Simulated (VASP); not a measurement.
Input of a VASP 6.6.1 run:

The input POSCAR:

```
InGaP2
1.0
    2.0273717651      1.1705036343      6.6343427726
   -2.0273717651      1.1705036343      6.6343427726
    0.0000000000     -2.3410072687      6.6343427726
In Ga P
1 1 2
Direct
    0.4997530000      0.4997530000      0.4997530000
    0.9997810000      0.9997810000      0.9997810000
    0.3700420000      0.3700420000      0.3700420000
    0.8804250000      0.8804250000      0.8804250000
```

Contents of INCAR.step1:

```
SYSTEM = InGaP2
ALGO = Fast
EDIFF = 1E-8
ENCUT = 500
GGA = PS
ISMEAR = 0
KPAR = 4
LASPH = .True.
LCHARG = .False.
LREAL = .False.
LWAVE = .True.
NELM = 80
PREC = Accurate
SIGMA = 0.01
```

INCAR.step2

```
SYSTEM = InGaP2
ALGO = Exact
EDIFF = 1E-8
ENCUT = 500
GGA = PS
ISMEAR = 0
ISTART = 1
KPAR = 4
LASPH = .True.
LCHARG = .False.
LOPTICS = .True.
LREAL = .False.
LWAVE = .True.
NBANDS = 300
NELM = 1
PREC = Accurate
SIGMA = 0.01
```

The input INCAR.step3:

```
SYSTEM = InGaP2
ALGO = EVGW0
EDIFF = 1E-8
ENCUT = 500
ENCUTGW = 120
GGA = PS
ISMEAR = 0
ISTART = 1
KPAR = 4
LASPH = .True.
LCHARG = .False.
LREAL = .False.
LWAVE = .False.
NBANDS = 300
NBANDSGW = 26
NELMGW = 4
NOMEGA = 50
PREC = Accurate
PRECFOCK = Fast
SIGMA = 0.01
```

File KPOINTS:

```
k-points
0
Gamma
  4 4 4
  0 0 0
```

Potentials or basis: VASP PAW PBE potentials, release 64 (In_d_GW, Ga_d_GW, P_GW).

Run with:

```bash
$ cat potpaw_PBE.64/In_d_GW/POTCAR potpaw_PBE.64/Ga_d_GW/POTCAR potpaw_PBE.64/P_GW/POTCAR > POTCAR
$ cp INCAR.step1 INCAR
$ mpirun -np 4 vasp_std > vasp.out
$ cp INCAR.step2 INCAR
$ mpirun -np 4 vasp_std > vasp.out
$ cp INCAR.step3 INCAR
$ mpirun -np 4 vasp_std > vasp.out
```

Q: Estimate the quasiparticle gap.

A: 1.31 eV.

Q: Predict the least direct quasiparticle gap.

A: 1.31 eV.

Q: Predict the band gap on the k mesh, mean-field level.

A: 0.47 eV, direct.

Quasiparticle gap after each update of the energies (eV): 1.19, 1.29, 1.31, 1.31

Caveat: the k mesh is coarse (spacing up to 0.45 Å⁻¹), so the values aren't converged; screening cutoff and mesh are small and nothing is extrapolated, so the quasiparticle values aren't converged; spin-orbit coupling is left out, which moves the levels of the heavy elements. A k mesh can miss the band edges.

Timing: the VASP run behind this (4 atoms in its input) needed 90 min of wall time on 4 MPI ranks of Intel Xeon Platinum 8488C (Sapphire Rapids). The host was shared with other jobs.

A closer look at the VASP input:

The output of the VASP run above holds a warning:

```
Automatic setting of frequency mesh for GW failed. Frequency mesh
properly not suitable for determining QP energies. Consider
increasing number of kpoints.
```

The frequency grid, with NOMEGA = 50 and OMEGAMAX left to VASP, is too coarse for a Kohn–Sham gap of 0.47 eV. The warning speaks of k-points, but it appears when OMEGAMAX/NOMEGA is more than about half the Kohn–Sham gap, and a denser frequency grid ends it on the same k mesh.

The run was repeated with these lines in the INCAR, all else as before:

```
NOMEGA = 144
OMEGAMAX = 30
```

The warning no longer appears. A third run, with NOMEGA = 240, tests whether that is enough.

|  | first run | second run | third run |
| --- | --- | --- | --- |
| quasiparticle gap (eV) | 1.31 | 1.30 | 1.28 |

Here the coarse grid did little harm: the three gaps lie within 0.03 eV. That could only be known by checking. The k mesh, the bands and the response cutoff are unchanged, so this says nothing about their convergence.

All runs used VASP 6.6.1, the later ones in a build with local bug fixes that don't change this comparison. The second took 3.8 h on one core of an Intel Xeon 6975P-C, on a shared host.
